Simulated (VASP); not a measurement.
# MnSe: the relaxed cell at several levels, part 3 of 4

How close do the usual functionals, with and without dispersion, come to the cell of MnSe? LASPH is on for some levels and off for others; the table marks which. The start is a cell from a database of measured crystal structures.

VASP 6.6.1, plane waves and PAW; the level of theory is named at each step.

Still holding for the runs below: The cell holds one magnetic atom, so no antiferromagnetic order fits into it. Experiment finds antiferromagnetic order in this phase (a transition is listed at 130 K, arxiv:1410.6562), so this ferromagnetic run describes another state. The k-mesh is coarse for a metal.

So far. Step 4 (Relaxation with r2SCAN, k-mesh 7×7×7): It ends at 20.44 Å³/atom, +1.6 % from the start, with 0.01 GPa left. The conventional cell has a = 5.469 Å. The largest moment is 4.51 μB. Step 5 (Relaxation with r2SCAN + rVV10, k-mesh 7×7×7): It ends at 20.19 Å³/atom, +0.3 % from the start, with -0.04 GPa left. The conventional cell has a = 5.446 Å. The largest moment is 4.50 μB. Against plain r2SCAN, the dispersion term moves a by -0.4 %.

The database entry behind the starting cell differs from later determinations by our own check (about 0.4 % short), so it need not match the best structure at ambient conditions.

## Step 6: Relaxation with AM05, k-mesh 7×7×7

This step: AM05, spin-polarised from a ferromagnetic start (one magnetic atom a cell); plane waves and PAW (Mn_pv, Se) (VASP 6.6.1).

AM05 is built from the electron gas and the surface model, and does well on lattice constants.

File INCAR:

```
SYSTEM = MnSe
PREC = Accurate
ENCUT = 520
EDIFF = 1E-06
NELM = 100
ISMEAR = -1
SIGMA = 0.05
LREAL = .FALSE.
ALGO = Normal
GGA = AM
NBANDS = 16
ISPIN = 2
MAGMOM = 4 0
LMAXMIX = 4
LORBIT = 11
LWAVE = .FALSE.
LCHARG = .FALSE.
KPAR = 2
IBRION = 2
NSW = 60
ISIF = 3
EDIFFG = -0.01
```

File POSCAR:

```
MnSe
1.0
    0.0000000000      2.7200000000      2.7200000000
    2.7200000000      0.0000000000      2.7200000000
    2.7200000000      2.7200000000      0.0000000000
Mn Se
1 1
Direct
    0.0000000000      0.0000000000      0.0000000000
    0.5000000000      0.5000000000      0.5000000000
```

File KPOINTS:

```
Automatic mesh
0
Gamma
7 7 7
0 0 0
```

PAW data sets: Mn_pv and Se (PBE family, release 64).

Launch:

```
> mpirun -np 2 vasp_std
```

Output:

```text
[... set-up lines as in an earlier step ...]
 entering main loop
       N       E                     dE             d eps       ncg     rms          rms(c)
DAV:   1     0.137572069800E+03    0.13757E+03   -0.10514E+04  1304   0.119E+03
DAV:   2    -0.866090731328E+01   -0.14623E+03   -0.13935E+03  1432   0.316E+02
DAV:   3    -0.143619799700E+02   -0.57011E+01   -0.56613E+01  1584   0.687E+01
DAV:   4    -0.144194078019E+02   -0.57428E-01   -0.57423E-01  1456   0.707E+00
[...]
DAV:  13    -0.134366303248E+02   -0.28264E-05   -0.67021E-06  1424   0.319E-02    0.262E-02
DAV:  14    -0.134366341741E+02   -0.38493E-05   -0.33409E-06  1328   0.195E-02    0.443E-03
DAV:  15    -0.134366345545E+02   -0.38038E-06   -0.45848E-07   808   0.542E-03
   1 F= -.13436635E+02 E0= -.13433580E+02  d E =-.134366E+02  mag=     4.6882
[...]
2 F= -.13499142E+02 E0= -.13494717E+02  d E =-.625071E-01  mag=     4.4608
[...]
3 F= -.13499600E+02 E0= -.13495417E+02  d E =-.629650E-01  mag=     4.4339
[...]
4 F= -.13499642E+02 E0= -.13495415E+02  d E =-.630074E-01  mag=     4.4390
[...]
reached required accuracy - stopping structural energy minimisation
```

The job ended after 51 s (2 MPI ranks of Intel Xeon Platinum 8488C (Sapphire Rapids), shared host; peak memory 0.38 GiB; 94 s of CPU time).

OUTCAR, selected parts (step 6):

```text
  Total       -0.0040797     -0.0040797     -0.0040797      0.0000000      0.0000000      0.0000000
  in kB       -0.1795713     -0.1795713     -0.1795713      0.0000000      0.0000000      0.0000000
  external PRESSURE =      -0.1795713 kB  Pullay stress =       0.0000000 kB

 POSITION                                       TOTAL-FORCE (eV/Angst)
 -----------------------------------------------------------------------------------
      0.00000      0.00000      0.00000         0.000000      0.000000      0.000000
      2.63041      2.63041      2.63041        -0.000000     -0.000000     -0.000000
 -----------------------------------------------------------------------------------
    total drift:                               -0.000000      0.000000      0.000000

  FREE ENERGIE OF THE ION-ELECTRON SYSTEM (eV)
  ---------------------------------------------------
  free  energy   TOTEN  =       -13.4996419825 eV

  energy  without entropy=      -13.4911886802  energy(sigma->0) =      -13.49541533

 magnetization (x)
# of ion       s       p       d       tot
------------------------------------------
    1        0.052   0.044   3.945   4.041
    2        0.024   0.035   0.019   0.078
--------------------------------------------------
tot          0.076   0.079   3.964   4.120

[... 2 parts as in an earlier step ...]

[... 2 further parts left out ...]
[key lines of the parts left out:]
E-fermi :   6.6040
```

Spin moment in the PAW sphere by atom:

```csv
atom,spin moment in the PAW sphere (μB)
Mn1,4.04
Se2,0.08
```

It ends at 18.20 Å³/atom, -9.6 % from the start, with -0.02 GPa left. The conventional cell has a = 5.261 Å. The largest moment is 4.04 μB.

## Step 7: Relaxation with vdW-DF-cx, k-mesh 7×7×7

This step: vdW-DF-cx, spin-polarised from a ferromagnetic start (one magnetic atom a cell); plane waves and PAW (Mn_pv, Se) (VASP 6.6.1).

vdW-DF-cx takes its exchange from the same plasmon model as its correlation.

Edit INCAR of step 6 so:

```diff
@@ -9,3 +9,6 @@
 ALGO = Normal
-GGA = AM
+GGA = CX
+AGGAC = 0
+LUSE_VDW = .TRUE.
+LASPH = .TRUE.
 NBANDS = 16
```

POSCAR is that of step 6.

KPOINTS is that of step 6.

Launch:

```
> mpirun -np 2 vasp_std
```

Output:

```text
[banner, memory and clock lines left out]
running    2 mpi-ranks, on    1 nodes
[...]
[... a notice as in an earlier step ...]

 [... a notice as in an earlier step ...]

 LDA part: xc-table for (Slater+PW92), standard interpolation
 POSCAR, INCAR and KPOINTS ok, starting setup
[...]
entering main loop
       N       E                     dE             d eps       ncg     rms          rms(c)
DAV:   1     0.142528703354E+03    0.14253E+03   -0.10526E+04  1304   0.119E+03
DAV:   2    -0.372626806390E+01   -0.14625E+03   -0.13939E+03  1432   0.316E+02
DAV:   3    -0.942674716758E+01   -0.57005E+01   -0.56612E+01  1584   0.687E+01
DAV:   4    -0.948419581515E+01   -0.57449E-01   -0.57444E-01  1440   0.707E+00
[...]
DAV:  14    -0.857558731784E+01   -0.87068E-05   -0.51658E-06  1304   0.211E-02    0.479E-03
DAV:  15    -0.857558855094E+01   -0.12331E-05   -0.47695E-07   888   0.554E-03    0.185E-03
DAV:  16    -0.857558834247E+01    0.20846E-06   -0.40299E-08   640   0.197E-03
[...]
DAV:  10    -0.861969522644E+01    0.79091E-06   -0.88611E-07   896   0.891E-03
   2 F= -.86196952E+01 E0= -.86149759E+01  d E =-.441069E-01  mag=     4.4857
 trial-energy change:   -0.044107  1 .order   -0.043491   -0.082677   -0.004304
 step:   1.0523(harm=  1.0549)  dis= 0.00000  next Energy=    -8.619808 (dE=-0.442E-01)
[...]
N       E                     dE             d eps       ncg     rms          rms(c)
DAV:   1    -0.862481848379E+01   -0.51225E-02   -0.73284E-02  1280   0.384E+00    0.672E-01
DAV:   2    -0.862071217722E+01    0.41063E-02   -0.22372E-02  1280   0.238E+00    0.605E-01
DAV:   3    -0.861997068327E+01    0.74149E-03   -0.16742E-03  1288   0.679E-01    0.139E-01
DAV:   4    -0.861986132319E+01    0.10936E-03   -0.36962E-04  1400   0.118E-01    0.802E-02
DAV:   5    -0.861983821486E+01    0.23108E-04   -0.10023E-04  1344   0.113E-01    0.399E-02
DAV:   6    -0.861983541231E+01    0.28025E-05   -0.79442E-06  1432   0.273E-02    0.169E-02
DAV:   7    -0.861983402601E+01    0.13863E-05   -0.26026E-06  1352   0.167E-02    0.638E-03
DAV:   8    -0.861983388589E+01    0.14012E-06   -0.24671E-07   640   0.362E-03
   3 F= -.86198339E+01 E0= -.86151844E+01  d E =-.442455E-01  mag=     4.4740
[...]
reached required accuracy - stopping structural energy minimisation
```

Wall time 2.3 min (2 MPI ranks); peak memory 0.74 GiB; 4.3 min of CPU time.

OUTCAR, selected parts (step 7):

```text
  Total       -0.0082549     -0.0082549     -0.0082549      0.0000000      0.0000000      0.0000000
  in kB       -0.3568811     -0.3568811     -0.3568811      0.0000000      0.0000000      0.0000000
  external PRESSURE =      -0.3568811 kB  Pullay stress =       0.0000000 kB

 POSITION                                       TOTAL-FORCE (eV/Angst)
 -----------------------------------------------------------------------------------
      0.00000      0.00000      0.00000        -0.000000     -0.000000      0.000000
      2.64620      2.64620      2.64620         0.000000      0.000000     -0.000000
 -----------------------------------------------------------------------------------
    total drift:                               -0.000000      0.000000      0.000000

  FREE ENERGIE OF THE ION-ELECTRON SYSTEM (eV)
  ---------------------------------------------------
  free  energy   TOTEN  =        -8.6198338859 eV

  energy  without entropy=       -8.6105349042  energy(sigma->0) =       -8.61518440

 magnetization (x)
# of ion       s       p       d       tot
------------------------------------------
    1        0.055   0.044   3.974   4.073
    2        0.025   0.035   0.018   0.078
--------------------------------------------------
tot          0.080   0.080   3.992   4.152

[... 2 parts as in an earlier step ...]

[... 2 further parts left out ...]
[key lines of the parts left out:]
E-fermi :   6.4257
```

It ends at 18.53 Å³/atom, -7.9 % from the start, with -0.04 GPa left. The conventional cell has a = 5.292 Å. The largest moment is 4.07 μB.

## Step 8: Relaxation with BLYP + D3(BJ), k-mesh 7×7×7

This step: BLYP with D3(BJ), spin-polarised from a ferromagnetic start (one magnetic atom a cell); plane waves and PAW (Mn_pv, Se) (VASP 6.6.1).

BLYP comes from molecular chemistry and underbinds dense solids. A dispersion term adds the long-range attraction that semilocal functionals lack. D3 with Becke-Johnson damping keeps a finite attraction at short range.

Edit INCAR of step 7 so:

```diff
@@ -9,6 +9,12 @@
 ALGO = Normal
-GGA = CX
-AGGAC = 0
-LUSE_VDW = .TRUE.
-LASPH = .TRUE.
+GGA = B5
+ALDAX = 1
+AGGAX = 1
+AGGAC = 1
+ALDAC = 0
+IVDW = 12
+VDW_S6 = 1
+VDW_S8 = 2.6996
+VDW_A1 = 0.4298
+VDW_A2 = 4.2359
 NBANDS = 16
```

POSCAR is that of step 7.

KPOINTS is that of step 7.

Launch:

```
> mpirun -np 2 vasp_std
```

Output:

```text
[banner, memory and clock lines left out]
running    2 mpi-ranks, on    1 nodes
[...]
[... a notice as in an earlier step ...]

 LDA part: xc-table for (Slater(with rela. corr.)+VWN5), standard interpolation
 POSCAR, INCAR and KPOINTS ok, starting setup
[...]
entering main loop
       N       E                     dE             d eps       ncg     rms          rms(c)
DAV:   1     0.140587929551E+03    0.14059E+03   -0.10553E+04  1304   0.119E+03
DAV:   2    -0.669084175348E+01   -0.14728E+03   -0.14042E+03  1448   0.317E+02
DAV:   3    -0.124608989238E+02   -0.57701E+01   -0.57334E+01  1568   0.694E+01
DAV:   4    -0.125189222928E+02   -0.58023E-01   -0.58019E-01  1472   0.712E+00
[...]
DAV:  13    -0.116001127774E+02   -0.94735E-05   -0.17182E-05  1328   0.443E-02    0.310E-02
DAV:  14    -0.116001189445E+02   -0.61671E-05   -0.90669E-06  1320   0.303E-02    0.385E-03
DAV:  15    -0.116001191289E+02   -0.18447E-06   -0.90776E-07   904   0.631E-03
[...]
DAV:  10    -0.114661291980E+02   -0.21429E-05   -0.83235E-06  1328   0.292E-02    0.150E-02
DAV:  11    -0.114661294806E+02   -0.28260E-06   -0.44885E-06  1328   0.244E-02
   2 F= -.13620689E+02 E0= -.13615178E+02  d E =-.695913E-01  mag=     4.3686
 trial-energy change:   -0.069591  1 .order   -0.067924   -0.130021   -0.005828
 step:   1.0433(harm=  1.0469)  dis= 0.00000  next Energy=   -13.620815 (dE=-0.697E-01)
[...]
N       E                     dE             d eps       ncg     rms          rms(c)
DAV:   1    -0.114624085920E+02    0.37206E-02   -0.79707E-02  1280   0.403E+00    0.703E-01
DAV:   2    -0.114581047769E+02    0.43038E-02   -0.25287E-02  1280   0.254E+00    0.627E-01
DAV:   3    -0.114570233930E+02    0.10814E-02   -0.20404E-03  1296   0.768E-01    0.141E-01
DAV:   4    -0.114569094096E+02    0.11398E-03   -0.41766E-04  1384   0.117E-01    0.875E-02
DAV:   5    -0.114568842355E+02    0.25174E-04   -0.99474E-05  1352   0.119E-01    0.417E-02
DAV:   6    -0.114568789788E+02    0.52567E-05   -0.77964E-06  1392   0.257E-02    0.190E-02
DAV:   7    -0.114568781901E+02    0.78870E-06   -0.28090E-06  1328   0.160E-02
   3 F= -.13620835E+02 E0= -.13615177E+02  d E =-.697367E-01  mag=     4.3532
[...]
reached required accuracy - stopping structural energy minimisation
```

Wall time 51 s (2 MPI ranks); peak memory 0.4 GiB.

Parts of OUTCAR (step 8):

```text
 Edisp (eV)   -2.15456

 Edisp (eV)   -2.16396

  Total      -0.01661    -0.01661    -0.01661     0.00000     0.00000    -0.00000
  in kB      -0.73304    -0.73304    -0.73304     0.00000     0.00000    -0.00000
  external pressure =       -0.73 kB  Pullay stress =        0.00 kB

 POSITION                                       TOTAL-FORCE (eV/Angst)
 -----------------------------------------------------------------------------------
      0.00000      0.00000      0.00000         0.000000     -0.000000      0.000000
      2.62825      2.62825      2.62825        -0.000000      0.000000     -0.000000
 -----------------------------------------------------------------------------------
    total drift:                               -0.000000      0.000000      0.000000

  FREE ENERGIE OF THE ION-ELECTRON SYSTEM (eV)
  ---------------------------------------------------
  free  energy   TOTEN  =       -13.6208345240 eV

  energy  without entropy=      -13.6095186499  energy(sigma->0) =      -13.61517659

 magnetization (x)
# of ion       s       p       d       tot
------------------------------------------
    1        0.051   0.039   3.890   3.981
    2        0.027   0.046   0.017   0.090
--------------------------------------------------
tot          0.079   0.085   3.908   4.071

[... 2 parts as in an earlier step ...]

[... 2 further parts left out ...]
[key lines of the parts left out:]
E-fermi :   7.1275
```

It ends at 18.16 Å³/atom, -9.8 % from the start, with -0.07 GPa left. The conventional cell has a = 5.256 Å. The largest moment is 3.98 μB.

## Step 9: Starting orbitals for the hybrid

This step: LDA, spin-polarised from a ferromagnetic start (one magnetic atom a cell); plane waves and PAW (Mn_pv, Se) (VASP 6.6.1).

A hybrid converges badly from random orbitals, so a cheap semilocal run writes a WAVECAR on the same mesh first.

File INCAR:

```
SYSTEM = MnSe
PREC = Accurate
ENCUT = 520
EDIFF = 1E-05
NELM = 100
ISMEAR = -1
SIGMA = 0.05
LREAL = .FALSE.
ALGO = Normal
GGA = CA
NBANDS = 16
ISPIN = 2
MAGMOM = 4 0
LMAXMIX = 4
LORBIT = 11
LWAVE = .TRUE.
LCHARG = .FALSE.
KPAR = 2
```

POSCAR is that of step 8.

File KPOINTS:

```
Automatic mesh
0
Gamma
5 5 5
0 0 0
```

Launch:

```
> mpirun -np 2 vasp_std
```

Output:

```text
[banner, memory and clock lines left out]
running    2 mpi-ranks, on    1 nodes
 distrk:  each k-point on    1 cores,    2 groups
 distr:  one band on    1 cores,    1 groups

 POSCAR found type information on POSCAR MnSe
 POSCAR found :  2 types and       2 ions
 [... a notice as in an earlier step ...]

 LDA part: xc-table for (Slater(with rela. corr.)+CA(PZ))
 , standard interpolation
 POSCAR, INCAR and KPOINTS ok, starting setup
 FFT: planning ... GRIDC
 FFT: planning ... GRID_SOFT
 FFT: planning ... GRID
 WAVECAR not read
 entering main loop
       N       E                     dE             d eps       ncg     rms          rms(c)
DAV:   1     0.131462411468E+03    0.13146E+03   -0.10497E+04   656   0.118E+03
DAV:   2    -0.974330643645E+01   -0.14121E+03   -0.13500E+03   720   0.313E+02
DAV:   3    -0.152077074654E+02   -0.54644E+01   -0.54408E+01   792   0.674E+01
DAV:   4    -0.152642047790E+02   -0.56497E-01   -0.56493E-01   736   0.710E+00
DAV:   5    -0.152651627019E+02   -0.95792E-03   -0.95792E-03   776   0.902E-01    0.913E+00
DAV:   6    -0.144396128731E+02    0.82555E+00   -0.86886E+00   664   0.362E+01    0.963E+00
DAV:   7    -0.141416321089E+02    0.29798E+00   -0.14847E+00   648   0.195E+01    0.434E+00
DAV:   8    -0.141432441679E+02   -0.16121E-02   -0.58625E-02   656   0.214E+00    0.255E+00
DAV:   9    -0.141264101586E+02    0.16834E-01   -0.39451E-02   784   0.229E+00    0.124E+00
DAV:  10    -0.141338274564E+02   -0.74173E-02   -0.12471E-02   664   0.122E+00    0.476E-01
DAV:  11    -0.141341574637E+02   -0.33001E-03   -0.23055E-03   760   0.440E-01    0.158E-01
DAV:  12    -0.141342506259E+02   -0.93162E-04   -0.80320E-04   712   0.189E-01    0.511E-02
DAV:  13    -0.141342554643E+02   -0.48384E-05   -0.31694E-05   520   0.410E-02
   1 F= -.14134255E+02 E0= -.14126995E+02  d E =-.145210E-01  mag=     4.4219
 writing wavefunctions
```

Elapsed: 12 s, on 2 MPI ranks; peak memory 0.29 GiB.

Parts of OUTCAR (step 9):

```text
   k-points           NKPTS =     10   k-points in BZ     NKDIM =     10   number of bands    NBANDS=     16

   NELECT =      19.0000    total number of electrons

 E-fermi :   5.2684

 spin component 1
 k-point     1 :       0.0000    0.0000    0.0000
  band No.  band energies     occupation
    ...
      8       2.2796      1.00000
      9       2.2796      1.00000
     10       3.8426      1.00000
     11       3.8426      1.00000
     12       3.8426      1.00000
     13       6.3789      0.00000
     14      13.7041      0.00000
     15      13.7041      0.00000
     16      13.7041      0.00000

 k-point     2 :       0.2000    0.0000    0.0000
  band No.  band energies     occupation
    ...
      8       2.3689      1.00000
      9       2.3689      1.00000
     10       2.8411      1.00000
     11       4.6932      0.99999
     12       4.6932      0.99999
     13       8.2476      0.00000
     14      11.9741      0.00000
     15      12.6387      0.00000
     16      12.6387      0.00000

  Total       -2.5291210     -2.5291210     -2.5291210      0.0000000      0.0000000      0.0000000
  in kB     -100.6800627   -100.6800627   -100.6800627      0.0000000      0.0000000      0.0000000
  external PRESSURE =    -100.6800627 kB  Pullay stress =       0.0000000 kB

 POSITION                                       TOTAL-FORCE (eV/Angst)
 -----------------------------------------------------------------------------------
      0.00000      0.00000      0.00000        -0.000000     -0.000000     -0.000000
      2.72000      2.72000      2.72000         0.000000      0.000000      0.000000
 -----------------------------------------------------------------------------------
    total drift:                               -0.000000      0.000000      0.000000

  FREE ENERGIE OF THE ION-ELECTRON SYSTEM (eV)
  ---------------------------------------------------
  free  energy   TOTEN  =       -14.1342554643 eV

  energy  without entropy=      -14.1197345079  energy(sigma->0) =      -14.12699499

 magnetization (x)
# of ion       s       p       d       tot
------------------------------------------
    1        0.046   0.034   3.948   4.028
    2        0.021   0.036   0.013   0.071
--------------------------------------------------
tot          0.067   0.070   3.961   4.099

[... 5 parts as in an earlier step ...]

[... 16 further parts left out ...]
```

At this level the cell is under a tension of 10.1 GPa, so at these settings it is away from equilibrium.

Numbers from this step:

| Item | Value |
| --- | --- |
| SCF cycles | 13 |
| irreducible k-points | 10 |
| free energy (TOTEN) | -14.13 eV |
| energy at zero smearing | -14.13 eV |
| Fermi energy | 5.268 eV |
| pressure | -10.07 GPa |
| moment of the cell, from the last line of the log | 4.422 μB |

Spin moment in the PAW sphere by atom:

```csv
atom,spin moment in the PAW sphere (μB)
Mn1,4.03
Se2,0.07
```

(Part 3 of 4 ends here.)

[Lines on the potential files, build, host, timing and source positions are cut from VASP's logs without a mark.]

[Logs are printed without paths, hosts, clocks, repeated set-up lines and the standing remarks that a program may print on its own settings, such as how far it seeks lower states.]

[Hosts, paths, dates, database ids (printed as entryN), source tags and the programs' standing remarks are cut or masked in the printed files.]

[In band tables of VASP the shares of atoms and orbitals are scaled to a sum of 1 inside the atoms' spheres.]
